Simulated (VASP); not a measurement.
The system is Al5C.

```
Al C
1.0
     0.00000    3.53836    3.53836
     3.53836    0.00000    3.53836
     3.53836    3.53836    0.00000
Al C
5 1
Direct
  0.25000 0.25000 0.25000
  0.12500 0.62500 0.62500
  0.62500 0.62500 0.62500
  0.62500 0.12500 0.62500
  0.62500 0.62500 0.12500
  0.00000 0.00000 0.00000
```

The cell was built by a generator and needn't be a form met in nature.

The cell isn't the ideal one: species swapped into the HoCu5 type (F-43m, No. 216).

* Program: VASP 6.6.1
* Task: relaxation of cell and atoms
* Functional: PBE
* Potentials or basis: VASP PAW PBE potentials, release 64 (Al, C)
* Cutoff: 600 eV
* k mesh: 4 × 4 × 4
* Occupations: gaussian, width 0.1 eV
* Spin: no spin polarisation

At the start: pressure 7.7 GPa; volume 14.77 Å³/atom.

**Question.** Where does the relaxation end?

**Answer.** Over 5 steps the energy falls by 30.0 meV/atom and the volume is 16.13 Å³/atom (+9.3 %); space group F-43m (No. 216, to 0.05 Å).

The path:
| step | energy change (eV) | largest force (eV/Å) | pressure (GPa) | volume (Å³) |
| --- | --- | --- | --- | --- |
| 1 | 0.0000 | 0.1655 | 7.75 | 88.60 |
| 2 | -0.1750 | 0.0968 | -1.02 | 98.08 |
| 3 | -0.1800 | 0.0646 | 0.06 | 96.57 |
| 4 | -0.1800 | 0.0682 | -0.07 | 96.73 |
| 5 | -0.1802 | 0.0235 | -0.11 | 96.80 |

Final structure:
```cif
data_structure
_symmetry_space_group_name_H-M 'P 1'
_symmetry_Int_Tables_number 1
_cell_length_a 5.1538
_cell_length_b 5.1538
_cell_length_c 5.1538
_cell_angle_alpha 60.000
_cell_angle_beta 60.000
_cell_angle_gamma 60.000
_cell_volume 96.80
loop_
_atom_site_label
_atom_site_type_symbol
_atom_site_fract_x
_atom_site_fract_y
_atom_site_fract_z
_atom_site_occupancy
Al1 Al 0.25000 0.25000 0.25000 1
Al2 Al 0.12596 0.62468 0.62468 1
Al3 Al 0.62468 0.62468 0.62468 1
Al4 Al 0.62468 0.12596 0.62468 1
Al5 Al 0.62468 0.62468 0.12596 1
C1 C 0.00000 0.00000 0.00000 1
```

Caveat: the k mesh is coarse (spacing up to 0.38 Å⁻¹), so the values aren't converged.

The PBE cell relaxation behind this (6 atoms in its input) needed 1.8 min on one MPI rank of AMD EPYC 7571. Command: `mpirun -np 1 vasp_std > vasp.out`. The host was shared with other jobs.

Refining the calculation:

The output of the VASP run above holds a warning:

```
Your highest band is occupied at some k-points! Unless you are
performing a calculation for an insulator or semiconductor, without
unoccupied bands, you have included TOO FEW BANDS!! Please increase
the parameter NBANDS in file INCAR to ensure that the highest band
is unoccupied at all k-points. It is always recommended to include
a few unoccupied bands to accelerate the convergence of
molecular-dynamics runs (even for insulators or semiconductors),
since the presence of unoccupied bands improves wavefunction
prediction and helps to suppress 'band-crossings'.
```

With 13 bands the highest one wasn't always empty. A run without an empty band can't tell whether further states should be occupied, and if they should, its results are off.

So the calculation was run again with this line in the INCAR, and nothing else changed:

```
NBANDS = 19
```

The warning no longer appears.

|  | first run | second run |
| --- | --- | --- |
| relaxed volume per atom (Å³) | 16.13 | 16.12 |
| relaxed length of the first cell vector (Å) | 5.154 | 5.153 |

Here the values hardly move, which could only be known by checking.

Both runs used VASP 6.6.1, the later one in a build with local bug fixes. The second took 54 s on one core of an Intel Xeon Platinum 8259CL, on a shared host.
